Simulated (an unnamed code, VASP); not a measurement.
# IrW (Ir-W-W-Ir stack, (111) layers) in two plane-wave programs, part 2 of 2

Aim: how closely do two programs agree when they are given the same cell, functional and k mesh? The cell is taken from a series of runs on this material, whose earlier steps may have relaxed, scaled, displaced or heated it; both programs get it as it stands.

VASP 6.6.1 and the unnamed code.

So far: The starting structure; VASP: zone-centre phonons, LDA.

## Step 3: unnamed code: zone-centre phonons, LDA

Level of this step: the unnamed code beside VASP: Kohn-Sham DFT, plane waves, LDA (unnamed code).

The unnamed code runs on its PAW soft_1 files.

The same cell, functional (in two slightly different forms), mesh and smearing now go to the unnamed code, which takes its cutoff from its data sets.

input.yaml reads:

```yaml
crystal:
  lattice:
    - [2.7169576908, 0.0, 0.0]
    - [-1.3584788454, 2.3529543812, 0.0]
    - [0.0, 0.0, 37.5918017562]
  atoms:
    - { symbol: Ir, position: [0.0, 0.0, 0.1490415193] }
    - { symbol: W, position: [0.3333333333, 0.6666666667, 0.2047287271] }
    - { symbol: W, position: [0.6666666667, 0.3333333333, 0.2713298592] }
    - { symbol: Ir, position: [0.0, 0.0, 0.327017067] }
  periodic: [true, true, false]
kpoints:
  mp_grid: { grid: [6, 6, 1] }
hamiltonian:
  xc: lda
  pseudopotentials: { kind: paw, paw: { folder: soft_1 }, xc_functional: pbe }
scf:
  occupations: { method: methfessel_paxton, width: 0.2 }
output:
  eigenvalues: true
phonons:
  method: dfpt
  qmesh: [2, 2, 1]
  temperatures: { t_max: 1000, t_step: 50 }
  qpath:
    path:
      - [0.0, 0.0, 0.0]
      - [0.5, 0.0, 0.0]
      - [0.33333333, 0.33333333, 0.0]
      - [0.0, 0.0, 0.0]
    npoints: 10
```

Command:

```sh
dft run input.yaml --threads 4 --pin off --max-ram 12288MiB --backend cpu --events-out ev --progress --plain --runs-dir out
```

Numbers of over 12 decimals in the logs are rounded to 6 here.

Output:

```text
Warning: crystal.symmetry: narrowed to the stabiliser of the run's FFT grids — unitary ops 12 → 6. A phonons.method: dfpt run fills in the rows of the dynamical matrix that it does not solve by its symmetry operations, which is exact only for operations that map its FFT grids onto themselves: filled in by any other, the frequencies could depend on the order in which like atoms are typed, or, by more than the grids' own error, on where the crystal sits among the grids' points. Excluded: 6 operations. The run can therefore solve more perturbations, solve them on more k-points, or both, and cost more. [rest of the remark cut]
Engine: dft, aarch64-unknown-linux-gnu
Pseudopotentials: kind: paw
Pseudopotential: Ir, paw, valence charge 17, recommended cutoff 420 eV (normal), soft_1/Ir.paw
Pseudopotential: W, paw, valence charge 14, recommended cutoff 420 eV (normal), soft_1/W.paw
Functional definition: SPW92
  exchange = slater_x
  correlation = pw_c
Crystal: 4 atoms, lattice volume = 240.320 Å³
Basis set: ecut = 420 eV, 4751 PW (Γ), exchange–correlation on 40×40×512 points (8 copies of the dense FFT grid, shifted against one another)
Bands: 38, of which v1, the nominal top of the filled ones, is band 31 counted from 1 (30 counted from 0)
Symmetry: 12 space group operations
k-points: 7 of 36 (irreducible under 6 space group operations, time reversal used)
Non-local potential: Ir, projectors of the file, l = 0: 3, l = 1: 2, l = 2: 2, l = 3: 1
Non-local potential: W, projectors of the file, l = 0: 3, l = 1: 2, l = 2: 2, l = 3: 1
PAW form: soft (Blöchl's): semilocal exchange-correlation on the pseudo side does not see the compensation charge
PAW frozen core: Ir, regenerated for the run's functional, and the local potential with it (the file was generated under x = pbe(κ = 0.804, μ = 0.219515), c = pbe(β = 0.066725))
PAW frozen core: W, regenerated for the run's functional, and the local potential with it (the file was generated under x = pbe(κ = 0.804, μ = 0.219515), c = pbe(β = 0.066725))
PAW one-centre angular grid: Ir, 590 points (default); XC on 64 Gauss nodes
PAW one-centre angular grid: W, 590 points (default); XC on 64 Gauss nodes
Initial density: superposition of atomic densities (neutral atoms: chi_scale 0, normalization atom)
Initial wavefunctions: pseudopotential atomic-orbital guess
Functional: x = slater, c = lda
SCF iter   1: F=—  HF=-43590.795026 eV  |F-HF|=—  |Δ(HF+E_count)|=         —  Δρ=3.38e-2  dr2=1.83e1  ethr=3.10e-3  ⟨swp⟩=15.1  Hψ=2057  notcnv=0
preconditioner: auto → LDOS  [insulator: Δε(μ)=0.164 eV  Ē_g=6.125 eV  σ=0.200 eV  W_gap=0.53  n_scr=26 (ndim 8)  ℏωp=13.1 eV  f_vac=0.711  D(μ)=3.75/eV (n_scr^D=20)  ε∞_Penn≈5.6  β→1.0]
SCF iter   2: F=—  HF=-43598.765082 eV  |F-HF|=—  |Δ(HF+E_count)|=    7.97e0  S|Δr|=    0.00e0  Δρ=6.47e-2  dr2=2.43e2  ethr=3.10e-3  ⟨swp⟩=14.7  Hψ=3284  notcnv=0  recentre
automatic band count: the SCF goes on with 45 bands, as 38 were too few: they end inside the smearing window of the response
SCF iter   3: F=—  HF=-43589.409877 eV  |F-HF|=—  |Δ(HF+E_count)|=    9.36e0  S|Δr|=    0.00e0  Δρ=1.65e-2  dr2=4.55e0  ethr=3.10e-3  ⟨swp⟩=6.3  Hψ=1024  notcnv=0  defer=40
SCF iter   4: F=—  HF=-43589.054678 eV  |F-HF|=—  |Δ(HF+E_count)|=   3.55e-1  S|Δr|=    0.00e0  Δρ=4.07e-3  dr2=1.76e-1  ethr=3.10e-3  ⟨swp⟩=4.1  Hψ=581  notcnv=0  defer=40
SCF iter   5: F=—  HF=-43589.039203 eV  |F-HF|=—  |Δ(HF+E_count)|=   1.55e-2  S|Δr|=    0.00e0  Δρ=2.32e-3  dr2=1.17e-1  ethr=2.83e-4  ⟨swp⟩=3.9  Hψ=711  notcnv=0  defer=38
SCF iter   6: F=—  HF=-43589.035951 eV  |F-HF|=—  |Δ(HF+E_count)|=   3.25e-3  S|Δr|=    0.00e0  Δρ=8.92e-4  dr2=1.36e-2  ethr=1.88e-4  ⟨swp⟩=2.0  Hψ=389  notcnv=0  defer=38
SCF iter   7: F=—  HF=-43589.035001 eV  |F-HF|=—  |Δ(HF+E_count)|=   9.50e-4  S|Δr|=    0.00e0  Δρ=3.10e-4  dr2=9.03e-3  ethr=2.20e-5  ⟨swp⟩=3.1  Hψ=488  notcnv=0  defer=38
SCF iter   8: F=—  HF=-43589.032649 eV  |F-HF|=—  |Δ(HF+E_count)|=   2.35e-3  S|Δr|=    0.00e0  Δρ=3.13e-4  dr2=1.17e-3  ethr=1.46e-5  ⟨swp⟩=2.3  Hψ=430  notcnv=0  defer=38
SCF iter   9: F=—  HF=-43589.032484 eV  |F-HF|=—  |Δ(HF+E_count)|=   1.64e-4  S|Δr|=    0.00e0  Δρ=6.19e-5  dr2=2.54e-4  ethr=1.89e-6  ⟨swp⟩=3.6  Hψ=529  notcnv=0  defer=38
SCF iter  10: F=—  HF=-43589.032558 eV  |F-HF|=—  |Δ(HF+E_count)|=   7.41e-5  S|Δr|=    0.00e0  Δρ=4.02e-5  dr2=7.32e-6  ethr=4.10e-7  ⟨swp⟩=3.4  Hψ=515  notcnv=0  defer=38
SCF iter  11: F=—  HF=-43589.032568 eV  |F-HF|=—  |Δ(HF+E_count)|=   9.15e-6  S|Δr|=    0.00e0  Δρ=1.08e-5  dr2=7.10e-7  ethr=1.18e-8  ⟨swp⟩=4.0  Hψ=655  notcnv=0  defer=38
SCF iter  12: F=—  HF=-43589.032830 eV  |F-HF|=—  |Δ(HF+E_count)|=   2.62e-4  S|Δr|=    0.00e0  Δρ=2.57e-6  dr2=1.33e-7  ethr=1.15e-9  ⟨swp⟩=3.4  Hψ=595  notcnv=0  defer=38
SCF iter  13: F=—  HF=-43589.032830 eV  |F-HF|=—  |Δ(HF+E_count)|=   6.97e-8  S|Δr|=    0.00e0  Δρ=7.60e-7  dr2=8.47e-9  ethr=2.14e-10  ⟨swp⟩=2.9  Hψ=491  notcnv=0  defer=38
SCF iter  14: F=—  HF=-43589.032830 eV  |F-HF|=—  |Δ(HF+E_count)|=   6.94e-9  S|Δr|=    0.00e0  Δρ=2.04e-7  dr2=8.32e-11  ethr=1.37e-11  ⟨swp⟩=3.6  Hψ=560  notcnv=0  defer=38
iter 15 met the thresholds in force, and the SCF goes on: an eigenvalue changes by 3.66 meV, over its tolerance of 1.01 meV (output.eigenvalues, Limitations)
SCF iter  15: F=-43589.032830 eV  HF=-43589.032830 eV  |F-HF|=1.40e-9  |Δ(HF+E_count)|=   3.48e-9  S|Δr|=    0.00e0  Δρ=6.68e-8  dr2=8.19e-12  ethr=1.00e-12  ⟨swp⟩=38.1  Hψ=4265  notcnv=0
SCF iter  16: F=-43589.032830 eV  HF=-43589.032830 eV  |F-HF|=4.37e-11  |Δ(HF+E_count)|=   1.30e-9  S|Δr|=    0.00e0  Δρ=1.35e-8  dr2=8.21e-13  ethr=1.00e-12  ⟨swp⟩=13.0  Hψ=2045  notcnv=0
SCF 1 converged in 16 iterations: F = -43589.032830 eV  dr2 = 8.21e-13
  greatest PAW one-centre occupation: 1.000 electrons in one spin orbital (limit 2), on the Ir atom at site 3 (counted from 0), in its partial waves of l = 0
phonons: the bands overlap, so this run is a metal and interpolates without the dipole-dipole term. If the crystal is really an insulator or semiconductor, its LO-TO splitting is missing
NSCF: frozen V_eff on 7 k-points
NSCF: frozen V_eff on 13 k-points
DFPT response loops at q = (0, 0, 0) (fractional): preconditioner auto → none (partly filled bands, converged f_vac=0.715); β = 0.50; Broyden in place of MSR1
NSCF: frozen V_eff on 26 k-points
DFPT response loops at q = (0, -0.5, 0) (fractional): mixed as the last ones told, above
SCF converged after 16 iterations
Stability not checked: this state was not tested for a lower state beside it, because cold or Methfessel-Paxton smearing, or corrected tetrahedra, fill the levels in a way that the test cannot read (fill_not_monotonic; see scf.lower_state_search)
an eigenvalue changed by more than its tolerance at an iteration that met the thresholds in force, so the SCF went on 1 time: the last check found none over its tolerance
Free energy (F): -43589.032830 eV
Harris-Foulkes:  -43589.032830 eV  (|F-HF|=4.37e-11)
Internal energy: -43589.027170 eV  (E = F + TS)
E sigma→0 (E₀):  -43589.031415 eV
Entropy (-TS):   -0.005660 eV (-1.415 meV/atom)
Fermi energy:    -5.078868 eV
Step filling:    the computed levels leave a gap of 0.0400 eV = 0.2 smearing widths at the electron count; against every level under it full and every level over it empty, smearing changes F+E_penalty+E_count by -8.308 meV and its σ→0 estimate by -6.893 meV
--- Per-component energies (eV) ---
  E_band       = -2134.564511
  E_kinetic    = 1932.479790
  E_local      = -348750.878325  (includes V_loc(G=0)·N_el)
  E_nonlocal   = 356.430555
  E_hartree    = 173107.605943
  E_xc         = -990.905884
  E_vxc        = -977.401565  (∫ρ·V_xc dr)
  E_paw        = -34638.743127  (= ΣΔE_a)
  E_vpaw       = -910.407842  (= ΣTr[D̂ρ^β])
  E_aug_tail   = 0.000976  (compensation charges beyond the density's cutoff)
  E_ewald      = 165393.593038
  E_core_change = 1.389865  (= ΣΔE_core)
  E_smearing   = -0.005660  (= −TS)
  E_closure    = -0.000000  (closes the sum)
  Σ components = -43589.032830   (vs F -43589.032830, Δ=0.00e0)
--- Band table (eV; the first three rows and the last of 7) ---
  k-point 0: bands = [... 27 lower, -6.7472, -6.7472, -6.6908, -6.6908, -5.4298, -4.8759, -4.8759, -4.6464, ... 10 higher]
  k-point 1: bands = [... 27 lower, -7.3493, -6.7766, -6.5341, -6.4241, -6.1760, -5.8959, -4.4796, -4.4443, ... 10 higher]
  k-point 2: bands = [... 27 lower, -7.0605, -6.8614, -6.0095, -5.0958, -5.0558, -4.0165, -3.8007, -3.2210, ... 10 higher]
  k-point 6: bands = [... 27 lower, -7.0921, -7.0921, -4.7809, -4.4600, -4.4600, -4.0835, -3.7580, -1.4124, ... 10 higher]
  ° read free of the cell's end (the report's vacuum.weakly_bound_levels)
--- Phonons (Γ-DFPT): 8 representative perturbations + reference (Σ response iterations 39) ---
  ASR residual: 1.780e-4 → 0.000e0 eV/Å²; symmetrization residual: 1.668e-4 eV/Å²
  The last average, over the group as it would stand without the narrowing to the FFT grids, took up to 1.660e-5 eV/Å² of the zone centre's force constants
  ASR residual per site (eV/Å²): 7.29e-5 1.60e-4 1.78e-4 7.53e-5
  Γ frequencies (cm⁻¹): 0.00 0.00 0.00 32.63 32.63 103.00 118.35 118.35 122.27 122.27 200.98 248.66
--- Phonons (arbitrary-q DFPT): 2 irreducible q on the 2×2×1 mesh ---
  q = [0.0000, 0.0000, 0.0000] (star 1, of the zone-centre solve; hermiticity 1.46e-5, symmetrization 1.08e-12, taken by the last average 7.26e-7): -0.00 0.00 0.00 32.63 32.63 103.00 118.35 118.35 122.27 122.27 200.98 248.66
  q = [0.0000, -0.5000, 0.0000] (star 3, 12 solved perturbations on 13 of 36 k-point pairs; hermiticity 4.15e-6, symmetrization 1.96e-6, taken by the last average 1.53e-6): 119.69 122.58 138.48 143.52 143.57 147.96 169.84 172.36 192.84 198.65 228.21 229.17
  sum rule: each row above includes the acoustic sum rule's correction from the zone centre's row sums; it moved no ω² by more than (0.51 cm⁻¹)²
  mesh force constants: q→R imaginary residual 1.21e-17; ASR residual 1.780e-4 → 0.000e0 eV/Å²; symmetrization residual 1.776e-14 eV/Å²
  interpolated dispersion: 31 rows × 12 modes
  density of states and harmonic sums: on the 26×26×1 q-mesh, interpolated from the force constants of a 2×2×1 supercell (no non-analytic term)
  largest difference from the sums on the solved wave vectors: F 1.18e-1 eV, S 1.83e-4 and C_V 6.42e-5 eV/K
  zero-point energy: 0.114290 eV/cell   skipped modes (ω ≤ 0): 3   left out of the sums: 3.70e-4 of the cell's modes: C_V's classical limit lies that fraction below 3 k_B per atom; for a crystal, a wire or a layer, F and S can be off by more, and a phonons.interpolated_qmesh denser along its periods is the remedy for the sampling
```

Elapsed: 98 s, on 4 threads of Arm Neoverse V1, shared host; peak memory 0.95 GiB.

## Step 4: Comparison

Known differences besides the potentials themselves: the two LDA forms differ slightly; the unnamed code cuts the interaction across the vacuum, VASP repeats the sheet with a dipole correction (LDIPOL); VASP's run holds the zone centre alone; the data sets hold 62 valence electrons in the unnamed code (on its PAW soft_1 files) and 30 in VASP; the cutoff is 420 eV in the unnamed code and 600 eV in VASP; VASP's log shows a relativistic correction to its local exchange, the unnamed code's none. Total energies have different zeros and are not compared.

The two programs side by side:

```csv
quantity,unnamed code,VASP,difference
frequency 1 of the sorted lists (cm⁻¹),0.0,-35.2,+35.2
```

That frequency is where the two lists differ most. Here are all the zone-centre modes by rising frequency (cm⁻¹; imaginary ones negative). Three are rigid translations and should lie at zero:

```csv
program,modes
unnamed code,"0.0, 0.0, 0.0, 32.6, 32.6, 103.0, 118.3, 118.3, 122.3, 122.3, 201.0, 248.7"
VASP,"-35.2, 0.0, 0.0, 32.3, 32.3, 103.1, 117.1, 117.1, 121.4, 121.4, 211.1, 246.7"
```

Not compared: the zone-centre modes one by one (VASP has an acoustic mode far from zero). Where the cell holds vacuum, a pressure given here is an average over it and none of the material.

## Step 5: Outcome

```
difference in frequency 1 of the sorted lists (zone-centre phonons, LDA) : 35 cm⁻¹
```

**Reading.** The difference in frequency 1 of the sorted lists is 35 cm⁻¹ (zone-centre phonons, LDA). The data sets hold unlike numbers of valence electrons (62 in the unnamed code and 30 in VASP), so part of the differences may come from the potentials. What causes the difference of the zone-centre phonons, LDA pair stays open here. How closely two codes agree says nothing of how well the functional describes the real material.

## Going back: the dipole correction in a response run

The run discussed here is from an earlier part, so its input isn't shown above.

The input of VASP's phonon run of IrW at LDA combines linear response (IBRION = 8) with the dipole correction (LDIPOL). VASP doesn't warn of that, but in this version the combination can spoil the modes that move atoms along the normal. The modes show it: a free slab can be moved in any direction at no cost, so three of them must be zero, yet only two lie within 10 cm⁻¹ of zero.

The rerun leaves the dipole correction out. Changes to INCAR:

```diff
-LDIPOL = .TRUE.
-IDIPOL = 3
-DIPOL = 0.5 0.5 0.238
-LVHAR = .TRUE.
```

The runs of the test:

| run | LDIPOL |
| --- | --- |
| first run | on |
| rerun | off |
| finite displacements | on |

The modes in cm⁻¹, with imaginary ones negative and each column sorted, so that a row need not be the same vibration throughout:

| no. | first run | rerun | finite displacements | unnamed code, unchanged |
| --- | --- | --- | --- | --- |
| 1 | -35.2 | 0.0 | 0.0 | 0.0 |
| 2 | 0.0 | 0.0 | 0.0 | 0.0 |
| 3 | 0.0 | 0.0 | 0.0 | 0.0 |
| 4 | 32.3 | 32.3 | 32.4 | 32.6 |
| 5 | 32.3 | 32.3 | 32.4 | 32.6 |
| 6 | 103.1 | 102.9 | 102.9 | 103.0 |
| 7 | 117.1 | 117.1 | 117.2 | 118.3 |
| 8 | 117.1 | 117.1 | 117.2 | 118.3 |
| 9 | 121.4 | 121.4 | 121.4 | 122.3 |
| 10 | 121.4 | 121.4 | 121.4 | 122.3 |
| 11 | 211.1 | 201.7 | 200.6 | 201.0 |
| 12 | 246.7 | 246.7 | 246.8 | 248.7 |

Finite displacements (IBRION = 6) are an independent check, and do work with the dipole correction. Row by row, the rerun and that check differ by at most 1.1 cm⁻¹. The first run was on 2 MPI ranks of Intel Xeon Platinum 8559C (Emerald Rapids), shared host. The new runs used another build of VASP 6.6.1, on 2 MPI ranks of AMD EPYC (Zen 3) in a virtual machine, shared host.

Row by row, the first run and the rerun differ most at no. 1 (-35.2 against 0.0 cm⁻¹) and no. 11 (211.1 against 201.7 cm⁻¹). Row by row, the rerun and the unnamed code differ by at most 2.0 cm⁻¹. The new values replace the first ones. The other numbers above are still those of the first settings.

[Lines on the potential files, build, host, timing and source positions are cut from VASP's logs without a mark.]

[Logs are printed without paths, hosts, clocks, repeated set-up lines and the standing remarks that a program may print on its own settings, such as how far it seeks lower states.]

[Hosts, paths, dates, database ids (printed as entryN), source tags and the programs' standing remarks are cut or masked in the printed files.]

[VASP runs that did not converge can be left out without a line of their own.]
